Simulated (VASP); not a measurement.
# AgI (F-43m) in VASP: dielectric tensor with r2SCAN

Aim: the dielectric tensor of AgI with r2SCAN.

All numbers are computed with VASP 6.6.1; they aren't measurements. Logs are shortened: lines on timing, memory, paths and dates and some standing lists are left out, and cuts for length are marked.

### 1 The cell of the first run

It takes space group F-43m (No. 216, cubic). Conventional cell: a = 6.577 Å, b = 6.577 Å, c = 6.577 Å, α = 90.00°, β = 90.00°, γ = 90.00°. Within 3.8 Å of Ag (site symmetry -43m) lie 4 I at 2.85 Å. Within 3.8 Å of I (site symmetry -43m) lie 4 Ag at 2.85 Å.

### 2 Dielectric tensor, r2SCAN

INCAR reads:

```
  PREC = Accurate
  ENCUT = 440
  EDIFF = 1E-8
  ISMEAR = 0
  SIGMA = 0.01
  LREAL = False
  LASPH = True
  NELM = 120
  ALGO = Normal
  ISIF = 2
  LWAVE = False
  LCHARG = False
  METAGGA = R2SCAN
  LMIXTAU = True
  LCALCEPS = True
  GGA_COMPAT = False
```

KPOINTS reads:

```
Automatic mesh
0
Gamma
  6 6 6
```

POSCAR reads:

```
AgI
1.0
    0.0000000000      3.2886327781      3.2886327781
    3.2886327781      0.0000000000      3.2886327781
    3.2886327781      3.2886327781      0.0000000000
Ag I
1 1
Direct
    0.0000000000      0.0000000000      0.0000000000
    0.2500000000      0.2500000000      0.2500000000
```

Potentials or basis: VASP PAW PBE potentials, release 64 (Ag, I).

Started as:

```bash
> cat potpaw_PBE.64/Ag/POTCAR potpaw_PBE.64/I/POTCAR > POTCAR
> mpirun -np 1 vasp_std > vasp.out
```

OUTCAR:

```text
PREC = Accurate
   ENCUT = 440
   EDIFF = 1E-8
   ISMEAR = 0
   LREAL = False
   LASPH = True
   NELM = 120
   ISIF = 2
   METAGGA = R2SCAN

 ion  position               nearest neighbor table
   1  0.000  0.000  0.000-   2 2.85   2 2.85   2 2.85   2 2.85
   2  0.250  0.250  0.250-   1 2.85   1 2.85   1 2.85   1 2.85

  LATTYP: Found a face centered cubic cell.
 ALAT       =     6.5772655562

  Lattice vectors:

 A1 = (   0.0000000000,   3.2886327781,   3.2886327781)
 A2 = (   3.2886327781,   0.0000000000,   3.2886327781)
 A3 = (   3.2886327781,   3.2886327781,   0.0000000000)

Analysis of symmetry for initial positions (statically):
=====================================================================
 Subroutine PRICEL returns:
 Original cell was already a primitive cell.

 Routine SETGRP: Setting up the symmetry group for a
 face centered cubic supercell.

 Subroutine GETGRP returns: Found 24 space group operations
 (whereof 24 operations were pure point group operations)
 out of a pool of 48 trial point group operations.

The static configuration has the point symmetry T_d .

Analysis of symmetry for dynamics (positions and initial velocities):
=====================================================================
 Subroutine PRICEL returns:
 Original cell was already a primitive cell.

 Routine SETGRP: Setting up the symmetry group for a
 face centered cubic supercell.

 Subroutine GETGRP returns: Found 24 space group operations
 (whereof 24 operations were pure point group operations)
 out of a pool of 48 trial point group operations.

The dynamic configuration has the point symmetry T_d .

 Subroutine INISYM returns: Found 24 space group operations
 (whereof 24 operations are pure point group operations),
 and found     1 'primitive' translations

----------------------------------------------------------------------------------------

                                     Primitive cell

  volume of cell :      71.1338

  direct lattice vectors                    reciprocal lattice vectors
     0.000000000  3.288632778  3.288632778    -0.152038867  0.152038867  0.152038867
     3.288632778  0.000000000  3.288632778     0.152038867 -0.152038867  0.152038867
     3.288632778  3.288632778  0.000000000     0.152038867  0.152038867 -0.152038867

[... 127 lines left out ...]
 fundamental gap:   9997.5440531432
 Fermi energy:         2.4981802230

 k-point     1 :       0.0000    0.0000    0.0000
  band No.  band energies     occupation
      1     -10.5389      2.00000
      2      -1.6476      2.00000
      3      -1.6475      2.00000
      4      -1.6474      2.00000
      5      -0.4799      2.00000
      6      -0.4799      2.00000
      7       2.4556      2.00000
      8       2.4559      2.00000
      9       2.4559      2.00000
     10   10000.0000      0.00000
     11   10000.0000      0.00000
     12   10000.0000      0.00000
     13   10000.0000      0.00000
[... 354 lines left out ...]
  band No.  band energies     occupation
      1     -10.3389      2.00000
      2      -1.7346      2.00000
      3      -1.4658      2.00000
      4      -1.4581      2.00000
      5      -0.5164      2.00000
      6      -0.4434      2.00000
      7       0.6292      2.00000
      8       1.6401      2.00000
      9       1.6878      2.00000
     10   10000.0000      0.00000
     11   10000.0000      0.00000
     12   10000.0000      0.00000
     13   10000.0000      0.00000

 [... further k-points ...]

------------------------ aborting loop because EDIFF is reached ----------------------------------------

            Ionic dipole moment: p[ion]=(    11.51021    11.51021    11.51021 ) |e| Angst

 Total electronic dipole moment: p[elc]=(     0.00363     0.00363     0.01771 ) |e| Angst

 MACROSCOPIC STATIC DIELECTRIC TENSOR (including local field effects)
 ------------------------------------------------------
           4.583586    -0.000000    -0.000000
           0.000000     4.583586     0.000000
          -0.000000    -0.000000     4.583586
 ------------------------------------------------------

 PIEZOELECTRIC TENSOR (including local field effects) (e Angst)
          XX          YY          ZZ          XY          YZ          ZX
  --------------------------------------------------------------------------------
  x     0.00000    -0.00000    -0.00000     0.00000    -1.33106     0.00000
  y    -0.00000    -0.00000    -0.00000     0.00000     0.00000    -1.33106
  z     0.00000     0.00000     0.00000    -1.33106     0.00000     0.00000

 PIEZOELECTRIC TENSOR (including local field effects) (C/m^2)
          XX          YY          ZZ          XY          YZ          ZX
  --------------------------------------------------------------------------------
  x     0.00000    -0.00000    -0.00000     0.00000    -0.29980     0.00000
  y    -0.00000    -0.00000    -0.00000     0.00000     0.00000    -0.29980
  z     0.00000     0.00000     0.00000    -0.29980     0.00000     0.00000

 BORN EFFECTIVE CHARGES (including local field effects) (in |e|, cummulative output)
 ---------------------------------------------------------------------------------
 ion    1
    1     1.22761     0.00000     0.00000
    2     0.00000     1.22761     0.00000
    3     0.00000     0.00000     1.22761
 ion    2
    1    -1.22761     0.00000     0.00000
    2     0.00000    -1.22761     0.00000
    3    -0.00000     0.00000    -1.22761

  FORCE on cell =-STRESS in cart. coord.  units (eV):
  Direction    XX          YY          ZZ          XY          YZ          ZX
  --------------------------------------------------------------------------------------
  -------------------------------------------------------------------------------------
  Total       -0.0416652     -0.0416652     -0.0416652     -0.0000000     -0.0000000     -0.0000000
  in kB       -0.9384437     -0.9384437     -0.9384437     -0.0000000     -0.0000000     -0.0000000
  external PRESSURE =      -0.9384437 kB  Pullay stress =       0.0000000 kB

 VOLUME and BASIS-vectors are now :
 -----------------------------------------------------------------------------
  energy-cutoff  :      440.00
  volume of cell :       71.13
      direct lattice vectors                 reciprocal lattice vectors
     0.000000000  3.288632778  3.288632778    -0.152038867  0.152038867  0.152038867
     3.288632778  0.000000000  3.288632778     0.152038867 -0.152038867  0.152038867
     3.288632778  3.288632778  0.000000000     0.152038867  0.152038867 -0.152038867

 POSITION                                       TOTAL-FORCE (eV/Angst)
 -----------------------------------------------------------------------------------
      0.00000      0.00000      0.00000        -0.000000     -0.000000      0.000000
      1.64432      1.64432      1.64432         0.000000      0.000000     -0.000000
 -----------------------------------------------------------------------------------
    total drift:                                0.000000      0.000000      0.000000

  FREE ENERGIE OF THE ION-ELECTRON SYSTEM (eV)
  ---------------------------------------------------
  free  energy   TOTEN  =       -46.5243606558 eV

  energy  without entropy=      -46.5243606558  energy(sigma->0) =      -46.52436066
```

OSZICAR:

```text
N       E                     dE             d eps       ncg     rms          rms(c)
DAV:   1     0.411623917760E+02    0.41162E+02   -0.73362E+03   416   0.104E+03
DAV:   2    -0.476127001198E+02   -0.88775E+02   -0.83502E+02   499   0.207E+02
[... 13 lines left out ...]
DMP:   9    -0.465243604406E+02   -0.19850E-06   -0.17537E-06   884   0.385E-06   0.104E-06
DMP:  10    -0.465243605403E+02   -0.99720E-07   -0.97424E-07   884   0.212E-06   0.606E-07
DMP:  11    -0.465243605975E+02   -0.57241E-07   -0.53492E-07   884   0.111E-06   0.434E-07
DMP:  12    -0.465243606299E+02   -0.32364E-07   -0.29034E-07   884   0.583E-07   0.275E-07
DMP:  13    -0.465243606474E+02   -0.17467E-07   -0.14561E-07   884   0.287E-07   0.149E-07
DMP:  14    -0.465243606558E+02   -0.84831E-08   -0.71257E-08   884   0.147E-07   0.604E-08
   1 F= -.46524361E+02 E0= -.46524361E+02  d E =-.125855E-11
```

stdout:

```text
POSCAR found type information on POSCAR AgI
 POSCAR found :  2 types and       2 ions
 scaLAPACK will be used
 -----------------------------------------------------------------------------
|                                                                             |
[... 112 lines left out ...]
 p_tot=(  0.115E+02  0.115E+02  0.115E+02 )
dp_tot=(  0.636E-05  0.141E-01  0.635E-05 )  diag[e(oo)]=(    ---    4.58380    ---   )
 final diagonalization full
 p_tot=(  0.115E+02  0.115E+02  0.115E+02 )
dp_tot=(  0.636E-05  0.141E-01  0.635E-05 )  diag[e(oo)]=(    ---    4.58358    ---   )
 -----------------------------------------------------------------
```

Wall time 13 min (1 thread of Intel Xeon 6975P-C (Granite Rapids), shared host); peak memory 0.37 GiB.

What came out:

* Band gap on the k mesh: 1.79 eV
* Electronic dielectric tensor (diagonal): 4.58
* Born charges (mean of the diagonal): Ag +1.23; I -1.23 e

Levels at points of the mesh, in eV from the valence-band top:
| k point | band 6 | band 7 | band 8 | band 9 | band 10 | band 11 | band 12 | band 13 |
| --- | --- | --- | --- | --- | --- | --- | --- | --- |
| (0.00, 0.00, 0.00) | -2.94 | 0.00 | 0.00 | 0.00 | 1.79 | 6.31 | 6.31 | 6.31 |
| (0.50, 0.00, 0.00) | -2.91 | -2.80 | -0.68 | -0.68 | 3.22 | 6.71 | 6.71 | 7.45 |
| (0.50, 0.50, 0.00) | -2.82 | -2.46 | -1.70 | -1.70 | 3.98 | 4.23 | 8.85 | 10.18 |

Electronic dielectric tensor:
```
4.58 0.00 0.00
0.00 4.58 0.00
0.00 0.00 4.58
```

Born effective charge tensors (e):
atom 1, Ag
```
1.23 0.00 0.00
0.00 1.23 0.00
0.00 0.00 1.23
```
atom 2, I
```
-1.23  0.00  0.00
 0.00 -1.23  0.00
 0.00  0.00 -1.23
```

Dipole moments of the cell (e·Å, modulo the quantum; the electronic one includes what the last applied field induces): ionic 11.510, 11.510, 11.510; electronic 0.004, 0.004, 0.018

Caveat: the PAW data sets were made with another functional, which shifts forces and pressure a little; spin-orbit coupling is left out, which moves the levels of the heavy elements.

Where the log of VASP gives a gap of about 10000 eV, its empty bands hold a placeholder energy. The results here don't use that gap.

Follow-up:

There is a warning in the output of the VASP run above:

```
One or more components of EFIELD_PEAD are too large for comfort. In
all probability, you are too near to the onset of Zener tunneling.
Possible SOLUTIONS:
) Choose a smaller electric field.
) Use a less dense grid of k-points.
```

The finite field is too strong for this gap and k mesh. Near the onset of Zener tunnelling the polarised state is no longer stable, and the response needn't be linear. A weaker field also needs a tight EDIFF, as the signal shrinks with it.

So the calculation was run again with this line in the INCAR, and nothing else changed:

```
EFIELD_PEAD = 0.002 0.002 0.002
```

The warning no longer appears.

|  | first run | second run |
| --- | --- | --- |
| electronic dielectric constant, mean of the diagonal | 4.58 | 4.60 |
| largest Born charge in size, mean of the diagonal (e) | 1.23 | 1.28 |

With the change the largest Born charge rises by 0.05 e. The weaker field's signal is nearer the noise of the electronic convergence, so the difference is a guide to the uncertainty rather than a correction.

Both runs used VASP 6.6.1, the later one in a build with local bug fixes that don't change this comparison. The second took 29 min on one core of an Intel Xeon Platinum 8375C, on a shared host.
